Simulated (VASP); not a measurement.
Here is a VASP 6.6.1 calculation.

INCAR

```
PREC     = Accurate       # precision mode
ENCUT    = 520            # plane-wave cutoff, eV
EDIFF    = 1E-6           # SCF threshold, eV
ISMEAR   = 0              # smearing method
SIGMA    = 1.5            # smearing width, eV
LREAL    = F              # projectors in reciprocal space
LASPH    = T              # aspherical terms in the spheres
NELM     = 100            # most SCF steps
ALGO     = Normal         # electronic algorithm
ISIF     = 2              # what is computed and relaxed
LWAVE    = F              # write WAVECAR
LCHARG   = T              # write CHGCAR
LDIPOL   = T            
IDIPOL   = 3            
DIPOL    = 0.5 0.5 0.500
GGA      = PE             # functional
LELF     = T              # ELF
LVHAR    = T            
LVACPOTAV= T            
NBANDS   = 51             # bands
```

File KPOINTS:

```
regular mesh
0
Gamma
  12 12 1
```

POSCAR

```
Ti
1.0
    2.9384580613      0.0000000000      0.0000000000
   -1.4692290307      2.5447793291      0.0000000000
    0.0000000000      0.0000000000     28.9519020424
Ti
7
Direct
    0.6666666667      0.3333333333      0.2590503377
    0.3333333333      0.6666666667      0.3393668918
    0.6666666667      0.3333333333      0.4196834459
    0.3333333333      0.6666666667      0.5000000000
    0.6666666667      0.3333333333      0.5803165541
    0.3333333333      0.6666666667      0.6606331082
    0.6666666667      0.3333333333      0.7409496623
```

Potentials or basis: VASP PAW PBE potentials, release 64 (Ti_sv).

Command:

```bash
$ cat potpaw_PBE.64/Ti_sv/POTCAR > POTCAR
$ mpirun -np 1 vasp_std > vasp.out
```

Question: Estimate the largest force.

Answer: 0.255 eV/Å.

Question: Estimate the band gap on the k mesh.

Answer: Zero (bands 42 and 43 overlap by 1.04 eV).

Forces on the atoms (eV/Å):
```
Ti   0.000  0.000 -0.255
Ti   0.000  0.000 -0.181
Ti   0.000  0.000 -0.025
Ti   0.000  0.000  0.000
Ti   0.000  0.000  0.025
Ti   0.000  0.000  0.181
Ti   0.000  0.000  0.255
```

Caveat: so wide a smearing shifts energies and pressures.

The PBE single point behind this (7 atoms in its input) took 21 min (wall time) on one MPI rank of Intel Xeon 8259CL. The host was shared, so the time is rough.

A closer look at the VASP input:

There is a warning in the output of the VASP run above:

```
Your highest band is occupied at some k-points! Unless you are
performing a calculation for an insulator or semiconductor, without
unoccupied bands, you have included TOO FEW BANDS!! Please increase
the parameter NBANDS in file INCAR to ensure that the highest band
is unoccupied at all k-points. It is always recommended to include
a few unoccupied bands to accelerate the convergence of
molecular-dynamics runs (even for insulators or semiconductors),
since the presence of unoccupied bands improves wavefunction
prediction and helps to suppress 'band-crossings'.
```

With 51 bands the highest one wasn't always empty. A run without an empty band can't tell whether further states should be occupied, and if they should, its results are off.

So the calculation was run again with this line in the INCAR, all else as before:

```
NBANDS = 72
```

The warning no longer appears.

|  | first run | second run |
| --- | --- | --- |
| energy per atom, σ → 0 (eV) | -7.6363 | -7.5893 |
| pressure (GPa) | 2.74 | 3.46 |
| largest force on an atom (eV/Å) | 0.255 | 0.266 |

With the change the energy per atom rises by 0.0470 eV and the pressure rises by 0.72 GPa. As far as this setting goes, the second run's values are the better ones. The other settings and the input cell are as before, and weren't tested.

Both runs used VASP 6.6.1, the later one in a build with local bug fixes that don't change this comparison. The second took 7.8 min on one core of an Intel Xeon 6975P-C, on a shared host.
